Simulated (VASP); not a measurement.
Crystal: Be2Al5.

```xyz
7
Lattice="6.4106 0.0000 0.0000 0.0000 6.4106 0.0000 0.0000 0.0000 2.6881" Properties=species:S:1:pos:R:3 pbc="T T T"
Be    3.2053    0.0000    0.0000
Be    0.0000    3.2053    0.0000
Al    5.0686    5.0686    1.3440
Al    1.3420    1.3420    1.3440
Al    1.3420    5.0686    1.3440
Al    5.0686    1.3420    1.3440
Al    3.2053    3.2053    1.3440
```

The cell was built by a generator and needn't be a form met in nature.

```yaml
Program: VASP 6.6.1
Task: relaxation of cell and atoms
Functional: RPBE
Potentials_or_basis: VASP PAW PBE potentials, release 64 (Be, Al)
Cutoff: 600 eV
k_mesh: 3 × 3 × 7
Occupations: fermi-dirac, width 0.05 eV
Spin: no spin polarisation
```

At the start: pressure 1.7 GPa; volume 15.78 Å³/atom.

**Question.** Where does the relaxation end?

**Answer.** Over 8 steps the energy falls by 3.6 meV/atom and the volume is 16.07 Å³/atom (+1.8 %); space group P4/mmm (No. 123, to 0.05 Å).

Step by step:
```tsv
step	energy change (eV)	largest force (eV/Å)	pressure (GPa)	volume (Å³)
1	0.0000	0.0455	1.66	110.47
2	-0.0154	0.0320	-0.13	113.11
3	-0.0155	0.0315	-0.19	113.20
4	-0.0193	0.0267	-0.26	113.19
5	-0.0248	0.0030	-0.29	113.17
6	-0.0249	0.0056	-0.28	113.17
7	-0.0249	0.0021	-0.29	113.17
8	-0.0252	0.0024	0.14	112.47
```

Final structure:
```
CELL_PARAMETERS angstrom
6.39295 0.00000 0.00000
0.00000 6.39295 0.00000
0.00000 0.00000 2.75202
ATOMIC_POSITIONS crystal
Be 0.50000 0.00000 0.00000
Be 0.00000 0.50000 0.00000
Al 0.79156 0.79156 0.50000
Al 0.20844 0.20844 0.50000
Al 0.20844 0.79156 0.50000
Al 0.79156 0.20844 0.50000
Al 0.50000 0.50000 0.50000
```

Caveat: the PAW data sets were made with another functional, which shifts forces and pressure a little.

Timing: the RPBE cell relaxation behind this (7 atoms in its input) took 39 s of wall time on one MPI rank of Intel Xeon 6975P-C (Granite Rapids). Command: `mpirun -np 1 vasp_std > vasp.out`. The host was shared, so the time is rough.

Checking the settings:

There is a warning in the output of the VASP run above:

```
Your highest band is occupied at some k-points! Unless you are
performing a calculation for an insulator or semiconductor, without
unoccupied bands, you have included TOO FEW BANDS!! Please increase
the parameter NBANDS in file INCAR to ensure that the highest band
is unoccupied at all k-points. It is always recommended to include
a few unoccupied bands to accelerate the convergence of
molecular-dynamics runs (even for insulators or semiconductors),
since the presence of unoccupied bands improves wavefunction
prediction and helps to suppress 'band-crossings'.
```

With 13 bands the highest one wasn't always empty. A run without an empty band can't tell whether further states should be occupied, and if they should, its results are off.

So the calculation was run again with this line in the INCAR, all else as before:

```
NBANDS = 19
```

The warning no longer appears.

|  | first run | second run |
| --- | --- | --- |
| relaxed volume per atom (Å³) | 16.07 | 16.07 |
| relaxed length of the first cell vector (Å) | 6.393 | 6.393 |
| relaxed length of the third cell vector (Å) | 2.752 | 2.752 |

Here the values hardly move, which could only be known by checking.

Both runs used VASP 6.6.1, the later one in a build with local bug fixes. The second took 60 s on one core of an Intel Xeon 6975P-C, on a shared host.
